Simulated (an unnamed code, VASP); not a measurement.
# GaAs in two plane-wave programs, part 2 of 2

One calculation is typed for both programs; each brings its own data sets. How far apart do they land? The cell is taken from a series of VASP runs on this material, whose earlier steps may have relaxed, scaled or displaced it; both programs get it as it stands. Valence electrons are named where the data sets of a main pair hold unlike numbers.

VASP 6.6.1 and the unnamed code.

So far. Step 4 (Side by side): The walks stopped with -0.01 GPa left in the unnamed code and -0.01 GPa in VASP; each walk ends within a tolerance, so the volume difference is uncertain by about these residues over the bulk modulus, most in soft cells.

### 5. VASP: zone-centre phonons, RPBE

Level of this step: RPBE; plane waves and PAW (As, Ga_d) (VASP).

Second derivatives magnify differences that forces hide, and they need a tight electronic threshold.

Input file INCAR:

```
SYSTEM = GaAs
PREC = Accurate
ENCUT = 450
EDIFF = 1E-08
NELM = 100
ISMEAR = 0
SIGMA = 0.03
LREAL = .FALSE.
ALGO = Normal
GGA = RP
NBANDS = 15
LORBIT = 11
LWAVE = .FALSE.
LCHARG = .FALSE.
KPAR = 8
IBRION = 8
LEPSILON = .TRUE.
LPEAD = .TRUE.
ISIF = 2
```

Input file POSCAR:

```
GaAs
1.0
    0.0000000000      2.9027921187      2.9027921187
    2.9027921187      0.0000000000      2.9027921187
    2.9027921187      2.9027921187      0.0000000000
As Ga
1 1
Direct
    0.7500000000      0.7500000000      0.7500000000
    0.0000000000      0.0000000000      0.0000000000
```

Input file KPOINTS:

```
Automatic mesh
0
Gamma
10 10 10
0 0 0
```

The projector-augmented-wave data sets are As and Ga_d (PBE family, release 64).

Launch:

```
$ mpirun -np 8 vasp_std
```

Numbers of over 12 decimals in the logs are rounded to 6 here.

Output:

```text
[banner, memory and clock lines left out]
running    8 mpi-ranks, on    1 nodes
[...]
[... a notice as in an earlier step ...]

|                                                                             |
|               ----> ADVICE to this user running VASP <----                  |
|                                                                             |
|     You enforced a specific xc type in the INCAR file but a different       |
|     [... a line on the potential file left out ...]
|     I HOPE YOU KNOW WHAT YOU ARE DOING!                                     |
|                                                                             |

 LDA part: xc-table for (Slater+PW92), standard interpolation
 POSCAR, INCAR and KPOINTS ok, starting setup
[...]
entering main loop
       N       E                     dE             d eps       ncg     rms          rms(c)
DAV:   1     0.805048473716E+02    0.80505E+02   -0.85500E+03  1410   0.146E+03
DAV:   2    -0.152300839715E+01   -0.82028E+02   -0.78404E+02  1571   0.297E+02
[...]
RMM:  12    -0.435286705155E-01   -0.75704E-08   -0.28725E-09  9826   0.234E-05    0.492E-07
 first order change of Fermi-energy   0.35092E-03
 force on displaced ion       1 direction 1 :  -7.885   0.000   0.000
 Born effective charge ion    1 direction 1 :   5.783   0.000   0.000
 Linear response progress:
  Degree of freedom:   2/  2
       N       E                     dE             d eps       ncg     rms          rms(c)
RMM:   1    -0.164590963576E+00   -0.16459E+00    0.26075E-02  6515   0.745E+00
RMM:   2    -0.163860043703E+00    0.73092E-03   -0.26528E-02  9748   0.131E+00    0.399E-02
RMM:   3    -0.163804579494E+00    0.55464E-04   -0.27545E-03 10289   0.357E-01    0.266E-02
RMM:   4    -0.163466655039E+00    0.33792E-03   -0.94517E-04 10696   0.151E-01    0.621E-03
[...]
RMM:  15    -0.163433616310E+00    0.15825E-07    0.26491E-08 10366   0.392E-05    0.839E-07
RMM:  16    -0.163433627098E+00   -0.10788E-07   -0.35391E-08  9397   0.252E-05    0.729E-07
RMM:  17    -0.163433623905E+00    0.31930E-08    0.40454E-09  7737   0.181E-05    0.812E-07
 first order change of Fermi-energy   0.74096E-04
 force on displaced ion       2 direction 1 :  -7.916  -0.000  -0.000
 Born effective charge ion    2 direction 1 :   4.555   0.000   0.000
 Born effective charges drift removed
 Linear response finished
```

Parts of OUTCAR (step 5):

```text
  Total        0.0002030      0.0002030      0.0002030      0.0000000      0.0000000      0.0000000
  in kB        0.0066474      0.0066474      0.0066474      0.0000000      0.0000000      0.0000000
  external PRESSURE =       0.0066474 kB  Pullay stress =       0.0000000 kB

 POSITION                                       TOTAL-FORCE (eV/Angst)
 -----------------------------------------------------------------------------------
      4.35419      4.35419      4.35419         0.000000      0.000000      0.000000
      0.00000      0.00000      0.00000        -0.000000     -0.000000     -0.000000
 -----------------------------------------------------------------------------------
    total drift:                               -0.000003     -0.000003     -0.000003

 MACROSCOPIC STATIC DIELECTRIC TENSOR (including local field effects in DFT)
 ------------------------------------------------------
           1.000000     0.000000     0.000000
           0.000000     1.000000     0.000000
           0.000000     0.000000     1.000000
 ------------------------------------------------------

 MACROSCOPIC STATIC DIELECTRIC TENSOR IONIC CONTRIBUTION
 ------------------------------------------------------
           0.176535     0.000000     0.000000
           0.000000     0.176535     0.000000
           0.000000     0.000000     0.176535
 ------------------------------------------------------

[... 1 part as in an earlier step ...]

[... 1 further part left out ...]
```

Energies printed during the response cycles are not total energies of the cell. With a direct gap this small, the dielectric response converges slowly with the mesh, so tensor and charges are uncertain; a mesh that holds the point of the least gap tends to give too large a tensor. The gap is under twice the smearing width, so the edge states are partly filled and the run can't tell a small gap from a semimetal. The PAW data sets were made with PBE, which is usual practice but a small mismatch for other functionals.

### 6. The unnamed code: zone-centre phonons, RPBE

The same cell, functional and mesh now go to the unnamed code, which takes its cutoff from its data sets.

The cell is taken from a series of VASP runs on this material, whose earlier steps may have relaxed, scaled or displaced it; both programs get it as it stands.

Input file input.yaml:

```yaml
crystal:
  lattice:
    - [0.0, 2.9027921187, 2.9027921187]
    - [2.9027921187, 0.0, 2.9027921187]
    - [2.9027921187, 2.9027921187, 0.0]
  atoms:
    - { symbol: As, position: [0.75, 0.75, 0.75] }
    - { symbol: Ga, position: [0.0, 0.0, 0.0] }
hamiltonian:
  xc: rpbe
  pseudopotentials: { kind: paw }
kpoints:
  mp_grid: { grid: [10, 10, 10] }
scf:
  occupations: { method: fixed }
phonons:
  method: dfpt
  qpoints: [[0, 0, 0]]
  dielectric: true
  rigid_motions: translations
```

Launch:

```
$ dft run input.yaml --threads 4 --pin off --max-ram 9216MiB --backend cpu --events-out ev --progress --plain --runs-dir out
```

Output:

```text
[...]
Crystal: 2 atoms, lattice volume = 48.919 Å³
Basis set: ecut = 420 eV, 941 PW (Γ), exchange–correlation on 60×60×60 points (8 copies of the dense FFT grid, shifted against one another)
Bands: 18, of which v1, the nominal top of the filled ones, is band 14 counted from 1 (13 counted from 0)
Symmetry: 24 space group operations
k-points: 171 of 1000 (irreducible under 4 space group operations, time reversal used)
[...]
261.30      1             3.3253
  optical modes at Γ + LO–TO along q̂ = [0.0000, 0.0000, 1.0000]:
      ω (cm⁻¹)  modes    IR ((D/Å)²/amu)
        244.81      2             6.6505
        261.30      1             3.3253
--- Phonons (arbitrary-q DFPT): 1 explicit q-point ---
  q = [0, 0, 0] (of the zone-centre solve; hermiticity 1.90e-6, symmetrization 1.54e-13): -0.00 -0.00 0.00 244.81 244.81 244.81
  sum rule: each row above includes the acoustic sum rule's correction from the zone centre's row sums; it moved no ω² by more than (0.73 cm⁻¹)²
[key lines of the parts left out:]
SCF converged after 8 iterations
Free energy (F): -8651.327293 eV
Fermi energy:    7.254628 eV
```

Wall time 40 s (4 threads of Arm Neoverse V1, shared host); peak memory 0.95 GiB; 2.5 min of CPU time.

### 7. Differences

What differs besides the data sets and the points named for the pairs above, as far as they apply: the data sets hold 28 valence electrons in the unnamed code (on its default PAW (the set named soft_2) files) and 18 in VASP; the unnamed code makes its cores anew for this functional, VASP keeps those of its PBE data sets. Total energies have different zeros and are not compared.

Both answers:

```
                                     quantity  unnamed  VASP  difference
                                        ε∞ xx   17.36   1.00  +1636.43 %
                                        ε∞ yy   17.36   1.00  +1636.43 %
                                        ε∞ zz   17.36   1.00  +1636.43 %
Born charge of As1 (mean of the diagonal) (e)   -2.28   0.61       -2.90
Born charge of Ga2 (mean of the diagonal) (e)    2.28  -0.61       +2.90
                   optical mode 1 to 3 (cm⁻¹)   244.8  243.9     +0.37 %
```

Modes are paired by rising frequency, not by their patterns, so a pair may set unlike modes beside each other; they are those without the splitting of longitudinal modes.

### 8. Further runs

Further runs change the set-up of one program: the unnamed code's method, potentials or start, or VASP's data sets, cutoff or form of LDA. The table gives the unnamed code less VASP for each quantity, since a change that brings one quantity closer may part another.

```
                                        run  ε∞ xx (%)  ε∞ yy (%)  ε∞ zz (%)  optical mode 1 to 3 (%)  Born charge of As1 (mean of the diagonal) (e)  Born charge of Ga2 (mean of the diagonal) (e)
                                   as above       1636       1636       1636                     0.37                                           -2.9                                            2.9
                       cores kept as stored       1645       1645       1645                     0.34                                           -2.9                                            2.9
         unnamed's all-electron LAPW method                                                      0.35
norm-conserving potentials (cutoff 1143 eV)       1542       1542       1542                      1.2                                           -2.9                                            2.9
```

Wall times of the further runs, in the table's order: the unnamed code 39 s, the unnamed code 2.8 min and the unnamed code 1.9 min, on 4 threads of Arm Neoverse V1, shared host.

### 9. Outcome

```
difference in volume (relaxation of cell and atoms, PBE) : -0.17 %
difference in ε∞ xx (zone-centre phonons, RPBE)          : 1636 %
```

What this shows: The difference in ε∞ xx is 1636 % (zone-centre phonons, RPBE), beyond the 5 % picked in this series as the mark of a large difference. The data sets hold unlike numbers of valence electrons (28 in the unnamed code and 18 in VASP), so part of the differences may come from the potentials. Zone-centre phonons, RPBE, norm-conserving potentials (cutoff 1143 eV): the difference in optical mode 1 to 3 goes from 0.37 to 1.2 %. 1 further pair of this series is not shown here. How closely two codes agree says nothing of how well the functional describes the real material.

### Rerun: partly filled bands in a field response

VASP's phonon run in step 5 gives a dielectric constant of 1.0, that of empty space, which no solid has. Its smearing, SIGMA = 0.03 eV, isn't small beside the gap of 0.058 eV, so the band edges are partly filled. The derivative of the orbitals by finite differences in k (LPEAD) is made for wholly filled bands, and here the response to the field is lost.

Below, "first run" is VASP's phonon run in step 5. The reruns first narrow the smearing, and then take denser meshes, which so small a gap needs. They leave the modes out, to save time. Changes from the first run's INCAR to the rerun's:

```diff
-SIGMA = 0.03
+SIGMA = 0.001
-KPAR = 8
-IBRION = 8
```

The rerun's KPOINTS:

```
Automatic mesh
0
Gamma
30 30 30
0 0 0
```

KPAR sets how the ranks divide the work, and VASP may round the number of bands up to suit it. The runs side by side:

| run | ISMEAR | SIGMA (eV) | k mesh | ε∞ |
| --- | --- | --- | --- | --- |
| first run | 0 | 0.03 | 10×10×10 | 1.0 |
| the same again | 0 | 0.03 | 10×10×10 | 1.0 |
| test | 0 | 0.001 | 10×10×10 | 21.5 |
| test | 0 | 0.001 | 16×16×16 | 19.8 |
| test | 0 | 0.001 | 20×20×20 | 19.2 |
| test | 0 | 0.001 | 24×24×24 | 18.7 |
| rerun | 0 | 0.001 | 30×30×30 | 18.3 |

The last two rows agree within 0.5 in ε∞, though the series still drifts, so more may remain. The first run was on 8 MPI ranks of Intel Xeon 6975P-C (Granite Rapids), shared host. The later ones used another build of VASP 6.6.1, on AMD EPYC (Zen 3, Zen 4 and Zen 5) in virtual machines on shared hosts, so their times compare only roughly.

ε∞ goes from 1.0 to 18.3. All that comes from the first run's response to the field is affected: its dielectric constant, Born charges and piezoelectric tensor, and whatever is derived from them above.

[Lines on the potential files, build, host, timing and source positions are cut from VASP's logs without a mark.]

[Logs are printed without paths, hosts, clocks, repeated set-up lines and the standing remarks that a program may print on its own settings, such as how far it seeks lower states.]

[Hosts, paths, dates, database ids (printed as entryN), source tags and the programs' standing remarks are cut or masked in the printed files.]

[VASP runs that did not converge can be left out without a line of their own.]
